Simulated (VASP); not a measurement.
# CdTe (F-43m) in VASP: notebook, part 2 of 2

VASP 6.6.1. The steps go on from the part before.

### Step 3. G0W0 quasiparticle levels, PBE

POSCAR reads:

```
CdTe
1.0
    0.0000000000      3.2799551172      3.2799551172
    3.2799551172      0.0000000000      3.2799551172
    3.2799551172      3.2799551172      0.0000000000
Cd Te
1 1
Direct
    0.0000000000      0.0000000000      0.0000000000
    0.2500000000      0.2500000000      0.2500000000
```

INCAR.step1 reads:

```
ALGO = Normal
EDIFF = 1E-8
ENCUT = 500
GGA = PE
ISMEAR = 0
LASPH = T
LCHARG = F
LREAL = F
LWAVE = T
NELM = 100
PREC = Accurate
SIGMA = 0.01
```

INCAR.step2 reads:

```
ALGO = Exact
EDIFF = 1E-8
ENCUT = 500
GGA = PE
ISMEAR = 0
ISTART = 1
LASPH = T
LCHARG = F
LOPTICS = T
LREAL = F
LWAVE = T
NBANDS = 39
NELM = 1
PREC = Accurate
SIGMA = 0.01
```

INCAR.step3 reads:

```
ALGO = EVGW0
EDIFF = 1E-8
ENCUT = 500
ENCUTGW = 60
GGA = PE
ISMEAR = 0
ISTART = 1
LASPH = T
LCHARG = F
LREAL = F
LWAVE = F
NBANDS = 39
NBANDSGW = 17
NELMGW = 1
NOMEGA = 48
PREC = Accurate
PRECFOCK = Fast
SIGMA = 0.01
```

KPOINTS reads:

```
k-points
0
Gamma
  2 2 2
```

Potentials or basis: VASP PAW PBE potentials, release 64 (Cd_GW, Te_GW).

The run is started by

```console
cat potpaw_PBE.64/Cd_GW/POTCAR potpaw_PBE.64/Te_GW/POTCAR > POTCAR
cp INCAR.step1 INCAR
mpirun -np 1 vasp_std > vasp.out
cp INCAR.step2 INCAR
mpirun -np 1 vasp_std > vasp.out
cp INCAR.step3 INCAR
mpirun -np 1 vasp_std > vasp.out
```

OUTCAR:

```text
EDIFF = 1E-8
   ENCUT = 500
   ENCUTGW = 60
   GGA = PE
   ISMEAR = 0
   ISTART = 1
   LASPH = T
   LREAL = F
   NELMGW = 1
   PREC = Accurate
   PRECFOCK = Fast

 ion  position               nearest neighbor table
   1  0.000  0.000  0.000-   2 2.84   2 2.84   2 2.84   2 2.84
   2  0.250  0.250  0.250-   1 2.84   1 2.84   1 2.84   1 2.84

  LATTYP: Found a face centered cubic cell.
 ALAT       =     6.5599102344

  Lattice vectors:

 A1 = (   0.0000000000,   3.2799551172,   3.2799551172)
 A2 = (   3.2799551172,   0.0000000000,   3.2799551172)
 A3 = (   3.2799551172,   3.2799551172,   0.0000000000)

Analysis of symmetry for initial positions (statically):
=====================================================================
 Subroutine PRICEL returns:
 Original cell was already a primitive cell.

 Routine SETGRP: Setting up the symmetry group for a
 face centered cubic supercell.

 Subroutine GETGRP returns: Found 24 space group operations
 (whereof 24 operations were pure point group operations)
 out of a pool of 48 trial point group operations.

The static configuration has the point symmetry T_d .

Analysis of symmetry for dynamics (positions and initial velocities):
=====================================================================
 Subroutine PRICEL returns:
 Original cell was already a primitive cell.

 Routine SETGRP: Setting up the symmetry group for a
 face centered cubic supercell.

 Subroutine GETGRP returns: Found 24 space group operations
 (whereof 24 operations were pure point group operations)
 out of a pool of 48 trial point group operations.

The dynamic configuration has the point symmetry T_d .

 Subroutine INISYM returns: Found 24 space group operations
 (whereof 24 operations are pure point group operations),
 and found     1 'primitive' translations

----------------------------------------------------------------------------------------

                                     Primitive cell

  volume of cell :      70.5722

  direct lattice vectors                    reciprocal lattice vectors
     0.000000000  3.279955117  3.279955117    -0.152441110  0.152441110  0.152441110
     3.279955117  0.000000000  3.279955117     0.152441110 -0.152441110  0.152441110
     3.279955117  3.279955117  0.000000000     0.152441110  0.152441110 -0.152441110

  length of vectors
     4.638557011  4.638557011  4.638557011     0.264035748  0.264035748  0.264035748

  position of ions in fractional coordinates (direct lattice)
     0.000000000  0.000000000  0.000000000
     0.250000000  0.250000000  0.250000000

  ion indices of the primitive-cell ions
   primitive index   ion index
                 1           1
                 2           2

----------------------------------------------------------------------------------------

 KPOINTS: k-points

Automatic generation of k-mesh.
 Grid dimensions read from file:
 generate k-points for:    2    2    2

 Generating k-lattice:

  Cartesian coordinates                     Fractional coordinates (reciprocal lattice)
    -0.076220555  0.076220555  0.076220555     0.500000000  0.000000000  0.000000000
     0.076220555 -0.076220555  0.076220555     0.000000000  0.500000000  0.000000000
     0.076220555  0.076220555 -0.076220555     0.000000000  0.000000000  0.500000000

  Length of vectors
     0.132017874  0.132017874  0.132017874

  Shift w.r.t. Gamma in fractional coordinates (k-lattice)
     0.000000000  0.000000000  0.000000000

 Subroutine IBZKPT returns following result:
 ===========================================

 Found      3 irreducible k-points:

 Following reciprocal coordinates:
            Coordinates               Weight
  0.000000  0.000000  0.000000      1.000000
  0.500000  0.000000  0.000000      4.000000
  0.500000  0.500000  0.000000      3.000000
   k-points           NKPTS =      3   k-points in BZ     NKDIM =      8   number of bands    NBANDS=     39
   number of dos      NEDOS =    301   number of ions     NIONS =      2
   total plane-waves  NPLWV =  46656
   dimension x,y,z NGX =    36 NGY =   36 NGZ =   36
   dimension x,y,z NGXF=    72 NGYF=   72 NGZF=   72
   ions per type =               1   1
   NGX,Y,Z   is equivalent  to a cutoff of  12.90, 12.90, 12.90 a.u.
   NGXF,Y,Z  is equivalent  to a cutoff of  25.80, 25.80, 25.80 a.u.
 SYSTEM =  unknown system
   PREC   = accura    normal or accurate (medium, high low for compatibility)
   ISTART =      1    job   : 0-new  1-cont  2-samecut
   ICHARG =      0    charge: 1-file 2-atom 10-const
   ISPIN  =      1    spin polarized calculation?
   LNONCOLLINEAR =      F non collinear calculations
   LSORBIT =      F    spin-orbit coupling
   LASPH  =      T    aspherical Exc in radial PAW
   ENCUT  =  500.0 eV  36.75 Ry    6.06 a.u.   8.46  8.46  8.46*2*pi/ulx,y,z
   NELM   =     60;   NELMIN=  2; NELMDL=  0     # of ELM steps
   EDIFF  = 0.1E-07   stopping-criterion for ELM
   LREAL  =      F    real-space projection
   EDIFFG = 0.1E-06   stopping-criterion for IOM
   NSW    =      0    number of steps for IOM
   IBRION =     -1    ionic relax: 0-MD 1-quasi-New 2-CG
   NFREE  =      0    steps in history (QN), initial steepest desc. (CG)
   ISIF   =      0    stress and relaxation
   ISYM   =      3    0-nonsym 1-usesym 2-fastsym
   POTIM  = 0.5000    time-step for ionic-motion
   TEBEG  =    0.0;   TEEND  =   0.0 temperature during run
   PSTRESS=    0.0 pullay stress
   NELECT =      18.0000    total number of electrons
   NUPDOWN=      -1.0000    fix difference up-down
   EMIN   =  10.00;   EMAX   =-10.00  energy-range for DOS
   EFERMI =   0.00;   METHOD = LEGACY
   ISMEAR =     0;   SIGMA  =   0.01  broadening in eV -4-tet -1-fermi 0-gaus
   EFERMI_NEDOS =   21; number of points for ismear=-14 and -15
   IALGO  =     38    algorithm
   IMIX   =      4    mixing-type and parameters
     AMIX     =   0.40;   BMIX     =  1.00
     AMIX_MAG =   1.60;   BMIX_MAG =  1.00
  volume/ion in A,a.u.               =      35.29       238.12
  Fermi-wavevector in a.u.,A,eV,Ry     =   1.038216  1.961944 14.665621  1.077893
  Thomas-Fermi vector in A             =   2.172690
   LORBIT       =      0    0 simple, 1 ext, 2 COOP (PROOUT), +10 PAW based schemes
   GGA     = PE    functional components
   LHFCALC =     T    Hartree Fock is set to
   PRECFOCK=fast      Normal, Fast or Accurate (Low or Medium for compatibility)
   ENCUT4O =  -1.0   cutoff for four orbital integrals eV
   NKREDX  =     1    reduce k-point grid by
   NKREDY  =     1    reduce k-point grid by
   NKREDZ  =     1    reduce k-point grid by
   AEXX    =    1.0000 exact exchange contribution
   HFSCREEN=    0.0000 screening length (either q_TF or 0.3 A-1)
   HFSCREENC=   0.0000 screening length for correlation (either q_TF or 0.3 A-1)
   ENCUTFOCK=  -1.0 apply spherical cutoff to Coloumb kernel
   IVDW    =     0    specifies the selected vdW correction
   LEPSILON=     F    determine dielectric tensor
   LRPA    =     F    only Hartree local field effects (RPA)
   LRPAFORCE           =     F    calculate RPA forces
   ENCUTGW             =  60.0    cutoff for response function in eV
   ENCUTGWSOFT         =  48.0    soft cutoff for Coulomb kernel in GW response function in eV
   ENCUTLF             =  -1.0    cutoff for local field effects
   NELMGW              =     1    number of iterations in solving QP/BSE equation
   NELMHF              =     1    number of iterations in the inner HF iteration
   NKREDLFX            =     1    NKREDLFY  =   1   NKREDLFZ  =   1
 non-spin polarized calculation
 Gauss-broadening in eV      SIGMA  =   0.01
  energy-cutoff  :      500.00
  volume of cell :       70.57
 maximum number of plane-waves:      1807
 NGX is ok and might be reduce to    36
  NGX = 18; NGY = 18; NGZ = 18
   NGX = 17   NGY = 17   NGZ = 17
 maximum number of plane-waves:        80
 NGX is ok and might be reduce to    14

 QP shifts <psi_nk| G(iteration)W_0 |psi_nk>: iteration 1
 for sc-GW calculations column KS-energies equals QP-energies in previous step
 and V_xc(KS)=  KS-energies - (<T + V_ion + V_H > + <T+V_H+V_ion>^1  + <V_x>^1)

 k-point   1 :       0.0000    0.0000    0.0000
  band No.  KS-energies  QP-energies   sigma(KS)   V_xc(KS)     V^pw_x(r,r')   Z            occupation Imag(sigma)

      1      -7.6838      -7.5268     -10.6402     -10.8852     -17.1325       0.6407       2.0000       1.0620
      2      -5.2775      -6.3098     -16.7552     -15.2830     -23.1106       0.7011       2.0000       0.3022
      3      -5.2775      -6.3098     -16.7552     -15.2830     -23.1106       0.7011       2.0000       0.3022
      4      -5.2775      -6.3098     -16.7552     -15.2830     -23.1106       0.7011       2.0000       0.3022
      5      -5.0660      -6.1162     -16.9843     -15.4899     -23.2665       0.7028       2.0000       0.2488
      6      -5.0660      -6.1162     -16.9843     -15.4899     -23.2665       0.7028       2.0000       0.2488
[... 9 lines left out ...]
     16      12.4706      13.0113      -8.0528      -8.7376      -3.8144       0.7897       0.0000      -0.2806
     17      13.1479      13.1055      -6.5224      -6.4700      -1.7740       0.8081       0.0000      -0.4217

 k-point   2 :       0.5000    0.0000    0.0000
  band No.  KS-energies  QP-energies   sigma(KS)   V_xc(KS)     V^pw_x(r,r')   Z            occupation Imag(sigma)

      1      -7.3336      -7.3510     -11.7703     -11.7435     -18.1526       0.6479       2.0000       0.8614
      2      -5.2247      -6.2637     -16.8224     -15.3455     -23.1656       0.7035       2.0000       0.2934
      3      -5.2247      -6.2637     -16.8224     -15.3455     -23.1656       0.7035       2.0000       0.2934
      4      -5.0569      -6.1107     -17.0065     -15.5143     -23.2988       0.7062       2.0000       0.2526
      5      -5.0569      -6.1107     -17.0065     -15.5143     -23.2988       0.7062       2.0000       0.2526
      6      -4.6837      -5.5962     -16.3275     -15.0639     -22.4469       0.7221       2.0000       0.3502
[... 9 lines left out ...]
     16      13.3427      13.8789      -7.7597      -8.4547      -3.2117       0.7716       0.0000      -0.3434
     17      14.2903      14.9878      -7.8692      -8.7845      -3.1917       0.7620       0.0000      -0.3871

 k-point   3 :       0.5000    0.5000    0.0000
  band No.  KS-energies  QP-energies   sigma(KS)   V_xc(KS)     V^pw_x(r,r')   Z            occupation Imag(sigma)

      1      -7.2313      -7.3091     -12.1750     -12.0559     -18.5458       0.6527       2.0000       0.8077
      2      -5.1480      -6.1815     -16.7512     -15.2784     -23.0078       0.7017       2.0000       0.2617
      3      -5.1396      -6.1967     -16.9945     -15.4976     -23.3380       0.7062       2.0000       0.2890
      4      -5.1396      -6.1967     -16.9945     -15.4976     -23.3380       0.7062       2.0000       0.2890
      5      -5.0391      -6.0888     -17.0215     -15.5334     -23.3120       0.7054       2.0000       0.2486
      6      -4.5312      -5.3734     -15.9717     -14.8264     -22.0066       0.7355       2.0000       0.3794
[... 9 lines left out ...]
     16      14.7021      15.2597      -7.9916      -8.7208      -3.5918       0.7647       0.0000      -0.3176
     17      14.7021      15.2597      -7.9916      -8.7208      -3.5918       0.7647       0.0000      -0.3176
```

Run time: 1.8 min. Hardware: 1 thread of Intel Xeon 8259CL, shared host; peak memory 0.6 GiB.

Results:

| Quantity | Value |
| --- | --- |
| Band gap on the k mesh, mean-field level | 0.52 eV, direct |
| Quasiparticle gap | 1.20 eV |
| Least direct quasiparticle gap | 1.20 eV |

Caveat: the k points lie up to 0.83 Å⁻¹ apart; screening cutoff and mesh are small and nothing is extrapolated, so the quasiparticle values aren't converged; spin-orbit coupling is left out, which moves the levels of the heavy elements.

Follow-up:

The output of one of the VASP runs behind these results (CdTe, GW on PBE, 2×2×2 mesh) holds a warning:

```
Automatic setting of frequency mesh for GW failed. Frequency mesh
properly not suitable for determining QP energies. Consider
increasing number of kpoints.
```

The frequency grid, with NOMEGA = 48 and OMEGAMAX left to VASP, is too coarse for a Kohn–Sham gap of 0.52 eV. The warning speaks of k-points, but it appears when OMEGAMAX/NOMEGA is more than about half the Kohn–Sham gap, and a denser frequency grid ends it on the same k mesh.

So the calculation was run again with these lines in the INCAR, and nothing else changed:

```
NOMEGA = 128
OMEGAMAX = 30
```

The warning no longer appears. A third run, with NOMEGA = 224, tests whether that is enough.

|  | first run | second run | third run |
| --- | --- | --- | --- |
| quasiparticle gap (eV) | 1.20 | 1.21 | 1.20 |

Here the coarse grid did little harm: the three gaps lie within 0.01 eV. That could only be known by checking. The k mesh, the bands and the response cutoff are unchanged, so this says nothing about their convergence.

All runs used VASP 6.6.1, the later ones in a build with local bug fixes that don't change this comparison. The second took 42 s on one core of an Intel Xeon 6975P-C, on a shared host.
